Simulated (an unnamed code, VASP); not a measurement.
## Two plane-wave programs on Ir

File INCAR:

```
SYSTEM = Ir
ALGO = Normal
EDIFF = 1E-6
EDIFFG = -0.04
ENCUT = 600
GGA = PE
IBRION = 2
ISIF = 3
ISMEAR = 0
LASPH = .TRUE.
LCHARG = .FALSE.
LREAL = .FALSE.
LWAVE = .FALSE.
NELM = 60
NSW = 90
PREC = Accurate
SIGMA = 0.1
```

The input KPOINTS:

```
k-points
0
G
  6 6 2
  0 0 0
```

Contents of POSCAR:

```
Ir
1.0
    2.9685882496      0.0000000000      0.0000000000
   -1.4842941248      2.5708728376      0.0000000000
    0.0000000000      0.0000000000      8.0851793791
Ir
4
Direct
    0.0000000000      0.0000000000      0.2500000000
    0.0000000000      0.0000000000      0.7500000000
    0.3333333333      0.6666666667      0.7500000000
    0.6666666667      0.3333333333      0.2500000000
```

Input for the unnamed code:

```yaml
crystal:
  lattice:
    - [2.9685882496, 0.0, 0.0]
    - [-1.4842941248, 2.5708728376, 0.0]
    - [0.0, 0.0, 8.0851793791]
  atoms:
    - { symbol: Ir, position: [0.0, 0.0, 0.25] }
    - { symbol: Ir, position: [0.0, 0.0, 0.75] }
    - { symbol: Ir, position: [0.3333333333, 0.6666666667, 0.75] }
    - { symbol: Ir, position: [0.6666666667, 0.3333333333, 0.25] }
basis:
  ecutwfc: 420
kpoints:
  mp_grid: { grid: [6, 6, 2] }
hamiltonian:
  xc: pbe
scf:
  occupations: { method: gaussian, width: 0.1 }
  lower_state_search: "off"
output:
  forces: true
  stress: true
  eigenvalues: true
relax:
  adjacent_minimum: "off"
  f_tol: 0.04
  max_steps: 70
  cell: { stress_tol: 0.4 }
```

Alike in both runs: task relaxation of cell and atoms; functional PBE; k mesh 6 × 6 × 2; occupations gaussian, width 0.1 eV; no spin polarisation.

|  | VASP | unnamed code |
| --- | --- | --- |
| version | VASP 6.6.1 | unnamed code |
| potentials or method | VASP PAW PBE potentials, release 64 (Ir), cutoff 600 eV | scalar-relativistic, plane waves, PAW |
| valence electrons in the cell | 36 | 68 |

The unnamed code gave:

| Item | Value |
| --- | --- |
| gap on the k mesh at the Fermi level, each at its own relaxed structure (eV) | none |
| relaxed volume (Å³/atom) | 19.15 |
| relaxed cell length with the largest relative difference (Å) | 4.759 |

**Question.** What did VASP give for the same quantities?

**Answer.** gap on the k mesh at the Fermi level, each at its own relaxed structure (eV): none; relaxed volume (Å³/atom): 19.13; relaxed cell length with the largest relative difference (Å): 4.753.

A gap of «none» marks a metal or a gap that the smearing closes. VASP's potentials hold 36 valence electrons a cell and the unnamed code's 68, so a difference there can come from the potentials and not from the codes.

The k mesh is coarse, so the values compare programs but aren't converged. Neither program's run includes spin-orbit coupling. Noted on VASP's run: the volume moved by over 15 %; too few bands were computed for a metal, which may touch its energy and stress.

A second look at the settings:

The output of the VASP run above holds a warning:

```
Your highest band is occupied at some k-points! Unless you are
performing a calculation for an insulator or semiconductor, without
unoccupied bands, you have included TOO FEW BANDS!! Please increase
the parameter NBANDS in file INCAR to ensure that the highest band
is unoccupied at all k-points. It is always recommended to include
a few unoccupied bands to accelerate the convergence of
molecular-dynamics runs (even for insulators or semiconductors),
since the presence of unoccupied bands improves wavefunction
prediction and helps to suppress 'band-crossings'.
```

With 22 bands the highest one wasn't always empty. A run without an empty band can't tell whether further states should be occupied, and if they should, its results are off.

So the calculation was run again with this line in the INCAR, all else as before:

```
NBANDS = 31
```

The warning no longer appears.

|  | first run | second run |
| --- | --- | --- |
| relaxed volume per atom (Å³) | 19.13 | 19.15 |
| relaxed length of the third cell vector (Å) | 4.753 | 4.757 |

Here the values hardly move, which could only be known by checking.

Both runs used VASP 6.6.1, the later one in a build with local bug fixes.
